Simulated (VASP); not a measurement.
# Ir (P6_3/mmc) in VASP: notebook

Runs on Ir. Level: PBEsol. Tasks: single point, relaxation of cell and atoms.

Everything below comes from runs of VASP 6.6.1. Logs are shortened: lines on timing, memory, paths and dates and some standing lists are left out, and cuts for length are marked.

## Step 1: The cell of the first run

It takes space group P6_3/mmc (No. 194, hexagonal). Conventional cell: a = 2.710 Å, b = 2.710 Å, c = 8.846 Å, α = 90.00°, β = 90.00°, γ = 120.00°. Within 3.6 Å of Ir (site symmetry -3m) lie 12 Ir at 2.71 Å. Ir (site symmetry -6m2) has 12 Ir at 2.71 Å within 3.6 Å.

This isn't the form of Ir at room conditions, which is fcc.

## Step 2: Single point, PBEsol

Input file INCAR:

```
SYSTEM = Ir
PREC     = Accurate       ! precision mode
ENCUT    = 520            ! plane-wave cutoff, eV
EDIFF    = 1E-7           ! SCF threshold, eV
ISMEAR   = 0              ! smearing method
SIGMA    = 0.1            ! smearing width, eV
LREAL    = .False.        ! projectors in reciprocal space
LASPH    = .True.         ! aspherical terms in the spheres
NELM     = 100            ! most SCF steps
ALGO     = Fast           ! electronic algorithm
ISIF     = 2              ! what is computed and relaxed
LWAVE    = .False.        ! write WAVECAR
LCHARG   = .False.        ! write CHGCAR
GGA      = PS             ! functional
NBANDS   = 26             ! bands
```

Input file KPOINTS:

```
Automatic mesh
0
Gamma
  12 12 4
  0 0 0
```

Input file POSCAR:

```
Ir
1.0
    2.7095476164      0.0000000000      0.0000000000
   -1.3547738082      2.3465370686      0.0000000000
    0.0000000000      0.0000000000      8.8461306326
Ir
4
Direct
    0.0000000000      0.0000000000      0.0000000000
    0.3333333333      0.6666666667      0.2500000000
    0.0000000000      0.0000000000      0.5000000000
    0.6666666667      0.3333333333      0.7500000000
```

Potentials or basis: VASP PAW PBE potentials, release 64 (Ir).

Run with:

```console
> cat potpaw_PBE.64/Ir/POTCAR > POTCAR
> mpirun -np 1 vasp_std > vasp.out
```

OUTCAR:

```text
SYSTEM = Ir
   PREC = Accurate
   ENCUT = 520
   EDIFF = 1E-7
   ISMEAR = 0
   LREAL = .False.
   LASPH = .True.
   NELM = 100
   ISIF = 2
   GGA = PS

 ion  position               nearest neighbor table
   1  0.000  0.000  0.000-   2 2.71   4 2.71   4 2.71   2 2.71   4 2.71   2 2.71
   2  0.333  0.667  0.250-   1 2.71   3 2.71   1 2.71   3 2.71   1 2.71   3 2.71
   3  0.000  0.000  0.500-   2 2.71   4 2.71   4 2.71   2 2.71   4 2.71   2 2.71
   4  0.667  0.333  0.750-   1 2.71   3 2.71   1 2.71   3 2.71   1 2.71   3 2.71

  LATTYP: Found a hexagonal cell.
 ALAT       =     2.7095476164
 C/A-ratio  =     3.2647998430

  Lattice vectors:

 A1 = (   2.7095476164,   0.0000000000,   0.0000000000)
 A2 = (  -1.3547738082,   2.3465370686,   0.0000000000)
 A3 = (   0.0000000000,   0.0000000000,   8.8461306326)

Analysis of symmetry for initial positions (statically):
=====================================================================
 Subroutine PRICEL returns:
 Original cell was already a primitive cell.

 Routine SETGRP: Setting up the symmetry group for a
 hexagonal supercell.

 Subroutine GETGRP returns: Found 24 space group operations
 (whereof 12 operations were pure point group operations)
 out of a pool of 24 trial point group operations.

The static configuration has the point symmetry D_3d.
 The point group associated with its full space group is D_6h.

Analysis of symmetry for dynamics (positions and initial velocities):
=====================================================================
 Subroutine PRICEL returns:
 Original cell was already a primitive cell.

 Routine SETGRP: Setting up the symmetry group for a
 hexagonal supercell.

 Subroutine GETGRP returns: Found 24 space group operations
 (whereof 12 operations were pure point group operations)
 out of a pool of 24 trial point group operations.

The dynamic configuration has the point symmetry D_3d.
 The point group associated with its full space group is D_6h.

 Subroutine INISYM returns: Found 24 space group operations
 (whereof 12 operations are pure point group operations),
 and found     1 'primitive' translations

----------------------------------------------------------------------------------------

                                     Primitive cell

  volume of cell :      56.2442

  direct lattice vectors                    reciprocal lattice vectors
     2.709547616  0.000000000  0.000000000     0.369065299  0.213079949  0.000000000
    -1.354773808  2.346537069  0.000000000     0.000000000  0.426159899  0.000000000
     0.000000000  0.000000000  8.846130633     0.000000000  0.000000000  0.113043775

  length of vectors
     2.709547616  2.709547616  8.846130633     0.426159899  0.426159899  0.113043775

  position of ions in fractional coordinates (direct lattice)
     0.000000000  0.000000000  0.000000000
     0.333333333  0.666666667  0.250000000
     0.000000000  0.000000000  0.500000000
     0.666666667  0.333333333  0.750000000

  ion indices of the primitive-cell ions
   primitive index   ion index
                 1           1
                 2           2
                 3           3
                 4           4

----------------------------------------------------------------------------------------

 KPOINTS: Automatic mesh

Automatic generation of k-mesh.
 Grid dimensions read from file:
 generate k-points for:   12   12    4

 Generating k-lattice:

  Cartesian coordinates                     Fractional coordinates (reciprocal lattice)
     0.030755442  0.017756662  0.000000000     0.083333333  0.000000000  0.000000000
     0.000000000  0.035513325  0.000000000     0.000000000  0.083333333  0.000000000
     0.000000000  0.000000000  0.028260944     0.000000000  0.000000000  0.250000000

  Length of vectors
     0.035513325  0.035513325  0.028260944

  Shift w.r.t. Gamma in fractional coordinates (k-lattice)
     0.000000000  0.000000000  0.000000000

 Subroutine IBZKPT returns following result:
 ===========================================

 Found     57 irreducible k-points:

 Following reciprocal coordinates:
            Coordinates               Weight
  0.000000  0.000000  0.000000      1.000000
  0.083333 -0.000000  0.000000      6.000000
  0.166667  0.000000  0.000000      6.000000
  0.250000 -0.000000  0.000000      6.000000
  0.333333 -0.000000  0.000000      6.000000
  0.416667 -0.000000  0.000000      6.000000
[... 16 lines left out ...]
  0.250000 -0.000000  0.250000     12.000000
  0.333333 -0.000000  0.250000     12.000000
 [... further k-points ...]
   k-points           NKPTS =     57   k-points in BZ     NKDIM =     57   number of bands    NBANDS=     26
   number of dos      NEDOS =    301   number of ions     NIONS =      4
   total plane-waves  NPLWV =  28000
   dimension x,y,z NGX =    20 NGY =   20 NGZ =   70
   dimension x,y,z NGXF=    40 NGYF=   40 NGZF=  140
   ions per type =               4
   NGX,Y,Z   is equivalent  to a cutoff of  12.27, 12.27, 13.16 a.u.
   NGXF,Y,Z  is equivalent  to a cutoff of  24.54, 24.54, 26.31 a.u.
 SYSTEM =  Ir
   PREC   = accura    normal or accurate (medium, high low for compatibility)
   ISTART =      0    job   : 0-new  1-cont  2-samecut
   ICHARG =      2    charge: 1-file 2-atom 10-const
   ISPIN  =      1    spin polarized calculation?
   LNONCOLLINEAR =      F non collinear calculations
   LSORBIT =      F    spin-orbit coupling
   LASPH  =      T    aspherical Exc in radial PAW
   ENCUT  =  520.0 eV  38.22 Ry    6.18 a.u.   5.04  5.04 16.45*2*pi/ulx,y,z
   NELM   =    100;   NELMIN=  2; NELMDL= -5     # of ELM steps
   EDIFF  = 0.1E-06   stopping-criterion for ELM
   LREAL  =      F    real-space projection
   EDIFFG = 0.1E-05   stopping-criterion for IOM
   NSW    =      0    number of steps for IOM
   IBRION =     -1    ionic relax: 0-MD 1-quasi-New 2-CG
   NFREE  =      0    steps in history (QN), initial steepest desc. (CG)
   ISIF   =      2    stress and relaxation
   ISYM   =      2    0-nonsym 1-usesym 2-fastsym
   POTIM  = 0.5000    time-step for ionic-motion
   TEBEG  =    0.0;   TEEND  =   0.0 temperature during run
   PSTRESS=    0.0 pullay stress
   NELECT =      36.0000    total number of electrons
   NUPDOWN=      -1.0000    fix difference up-down
   EMIN   =  10.00;   EMAX   =-10.00  energy-range for DOS
   EFERMI =   0.00;   METHOD = LEGACY
   ISMEAR =     0;   SIGMA  =   0.10  broadening in eV -4-tet -1-fermi 0-gaus
   EFERMI_NEDOS =   21; number of points for ismear=-14 and -15
   IALGO  =     68    algorithm
   IMIX   =      4    mixing-type and parameters
     AMIX     =   0.40;   BMIX     =  1.00
     AMIX_MAG =   1.60;   BMIX_MAG =  1.00
  volume/ion in A,a.u.               =      14.06        94.89
  Fermi-wavevector in a.u.,A,eV,Ry     =   1.410857  2.666134 27.082653  1.990519
  Thomas-Fermi vector in A             =   2.532768
   LORBIT       =      0    0 simple, 1 ext, 2 COOP (PROOUT), +10 PAW based schemes
   GGA     = PS    functional components
   LHFCALC =     F    Hartree Fock is set to
   AEXX    =    0.0000 exact exchange contribution
   IVDW    =     0    specifies the selected vdW correction
   LEPSILON=     F    determine dielectric tensor
   LRPA    =     F    only Hartree local field effects (RPA)
 non-spin polarized calculation
 RMM-DIIS sequential band-by-band and
 Gauss-broadening in eV      SIGMA  =   0.10
  energy-cutoff  :      520.00
  volume of cell :       56.24
 maximum number of plane-waves:      1533
   NGX = 11   NGY = 11   NGZ = 33

 number of electron      36.0000000 magnetization

 Free energy of the ion-electron system (eV)
  ---------------------------------------------------
  ext. energy  EPLUGINS =         0.00000000
  ---------------------------------------------------
  free energy    TOTEN  =       -39.16989245 eV

  energy without entropy =      -39.14954687  energy(sigma->0) =      -39.15971966

 E-fermi :  10.3210     XC(G=0): -14.1380

 val. band max:       10.3187325547   @ k =   0.3333  -0.0000   0.0000
 cond. band min:      10.3457065901   @ k =   0.2500  -0.0000   0.2500
 fundamental gap:      0.0269740354
 Fermi energy:        10.3210391286

 k-point     1 :       0.0000    0.0000    0.0000
  band No.  band energies     occupation
      1      -0.9044      2.00000
      2       1.3000      2.00000
      3       1.3500      2.00000
      4       2.1455      2.00000
      5       5.8895      2.00000
      6       5.9313      2.00000
[... 18 lines left out ...]
     25      17.5591      0.00000
     26      23.3209      0.00000

 k-point     2 :       0.0833   -0.0000    0.0000
  band No.  band energies     occupation
      1      -0.6295      2.00000
      2       1.5596      2.00000
      3       1.6088      2.00000
      4       2.3970      2.00000
      5       5.5533      2.00000
      6       5.7523      2.00000
[... 18 lines left out ...]
     25      17.4701      0.00000
     26      23.7320      0.00000

 k-point     3 :       0.1667    0.0000    0.0000
  band No.  band energies     occupation
      1       0.1426      2.00000
      2       2.2154      2.00000
      3       2.2618      2.00000
      4       3.0374      2.00000
      5       4.9909      2.00000
      6       5.3415      2.00000
[... 18 lines left out ...]
     25      17.2334      0.00000
     26      24.4758      0.00000

 k-point     4 :       0.2500   -0.0000    0.0000
  band No.  band energies     occupation
      1       1.2178      2.00000
      2       2.7732      2.00000
      3       2.8011      2.00000
      4       3.5559      2.00000
      5       4.6295      2.00000
      6       4.8597      2.00000
[... 18 lines left out ...]
     25      16.9867      0.00000
     26      23.2318      0.00000
[... 496 lines left out ...]
      1       0.2990      2.00000
      2       1.4434      2.00000
      3       2.8546      2.00000
      4       3.0631      2.00000
      5       5.1314      2.00000
      6       5.3568      2.00000
[... 18 lines left out ...]
     25      18.3651      0.00000
     26      22.7902      0.00000

 k-point    23 :       0.2500   -0.0000    0.2500
  band No.  band energies     occupation
      1       1.3325      2.00000
      2       2.1791      2.00000
      3       3.2970      2.00000
      4       3.6323      2.00000
      5       4.4610      2.00000
      6       4.9683      2.00000
[... 18 lines left out ...]
     25      18.5798      0.00000
     26      22.5456      0.00000

 k-point    24 :       0.3333   -0.0000    0.2500
  band No.  band energies     occupation
      1       2.1487      2.00000
      2       2.5774      2.00000
      3       3.0452      2.00000
      4       3.4786      2.00000
      5       3.9831      2.00000
      6       4.3675      2.00000
[... 18 lines left out ...]
     25      18.9164      0.00000
     26      20.7418      0.00000

 [... further k-points ...]

------------------------ aborting loop because EDIFF is reached ----------------------------------------

  FORCE on cell =-STRESS in cart. coord.  units (eV):
  Direction    XX          YY          ZZ          XY          YZ          ZX
  --------------------------------------------------------------------------------------
  -------------------------------------------------------------------------------------
  Total        0.4579153      0.4579153      0.4539996      0.0000000      0.0000000     -0.0000000
  in kB       13.0442234     13.0442234     12.9326801      0.0000000      0.0000000     -0.0000000
  external PRESSURE =      13.0070423 kB  Pullay stress =       0.0000000 kB

 VOLUME and BASIS-vectors are now :
 -----------------------------------------------------------------------------
  energy-cutoff  :      520.00
  volume of cell :       56.24
      direct lattice vectors                 reciprocal lattice vectors
     2.709547616  0.000000000  0.000000000     0.369065299  0.213079949  0.000000000
    -1.354773808  2.346537069  0.000000000     0.000000000  0.426159899  0.000000000
     0.000000000  0.000000000  8.846130633     0.000000000  0.000000000  0.113043775

 POSITION                                       TOTAL-FORCE (eV/Angst)
 -----------------------------------------------------------------------------------
      0.00000      0.00000      0.00000         0.000000      0.000000     -0.000000
     -0.00000      1.56436      2.21153         0.000000     -0.000000      0.000000
      0.00000      0.00000      4.42307         0.000000      0.000000     -0.000000
      1.35477      0.78218      6.63460        -0.000000      0.000000     -0.000000
 -----------------------------------------------------------------------------------
    total drift:                                0.000000     -0.000000      0.000000

  FREE ENERGIE OF THE ION-ELECTRON SYSTEM (eV)
  ---------------------------------------------------
  free  energy   TOTEN  =       -39.1698924518 eV

  energy  without entropy=      -39.1495468661  energy(sigma->0) =      -39.15971966
```

Wall time 50 s (1 thread of Intel Xeon 6975P-C (Granite Rapids), shared host); peak memory 0.2 GiB.

Results:

- Free energy: -39.1699 eV
- Pressure: 1.3 GPa
- Band gap on the k mesh: zero (bands 18 and 19 overlap by 2.56 eV)

Caveat: the PAW data sets were made with another functional, which shifts forces and pressure a little; spin-orbit coupling is left out, which moves the levels of the heavy elements.

## Step 3: Single point, PBEsol

Input file INCAR:

```
ALGO = Fast ; EDIFF = 1E-6
ENCUT = 520 ; GGA = PS
ISIF = 2 ; ISMEAR = 0
LASPH = T ; LCHARG = F
LREAL = F ; LWAVE = F
NBANDS = 26 ; NELM = 80
PREC = Accurate ; SIGMA = 0.1
```

Input file KPOINTS:

```
k-points
0
Gamma
  18 18 6
```

Input file POSCAR:

```
Ir
1.0
    2.7107424791      0.0000000000      0.0000000000
   -1.3553712396      2.3475718500      0.0000000000
    0.0000000000      0.0000000000      8.8474288060
Ir
4
Direct
    0.0000000000      0.0000000000      0.0000000000
    0.3333333333      0.6666666667      0.2500000000
    0.0000000000      0.0000000000      0.5000000000
    0.6666666667      0.3333333333      0.7500000000
```

Potentials or basis: VASP PAW PBE potentials, release 64 (Ir).

Run with:

```console
> cat potpaw_PBE.64/Ir/POTCAR > POTCAR
> mpirun -np 1 vasp_std > vasp.out
```

It took 86 s on 1 thread of Intel Xeon 6975P-C (Granite Rapids), shared host; peak memory 0.28 GiB.

It converged, with:

```yaml
Free_energy: -39.1482 eV
Pressure: 1.4 GPa
Band_gap_on_the_k_mesh: zero (bands 18 and 19 overlap by 2.58 eV)
```

Levels at points of the mesh, in eV from the Fermi level:
| k point | band 15 | band 16 | band 17 | band 18 | band 19 | band 20 | band 21 | band 22 |
| --- | --- | --- | --- | --- | --- | --- | --- | --- |
| (0.00, 0.00, 0.00) | -3.37 | -1.82 | -1.82 | -1.06 | -1.06 | -0.85 | -0.35 | -0.35 |
| (0.50, 0.00, 0.00) | 0.78 | 0.89 | 0.89 | 0.93 | 1.03 | 1.27 | 1.28 | 1.30 |
| (0.00, 0.00, 0.50) | -2.78 | -2.78 | -1.41 | -1.41 | -1.41 | -1.41 | 0.21 | 0.21 |
| (0.50, 0.00, 0.50) | -0.08 | -0.08 | 0.93 | 0.93 | 1.24 | 1.24 | 2.66 | 2.66 |

Caveat: the PAW data sets were made with another functional, which shifts forces and pressure a little; spin-orbit coupling is left out, which moves the levels of the heavy elements.

(Part 1 of 2 ends here.)

The «fundamental gap» in VASP's log is the distance between the sampled levels on either side of the Fermi energy, which even a metal has on a finite mesh.
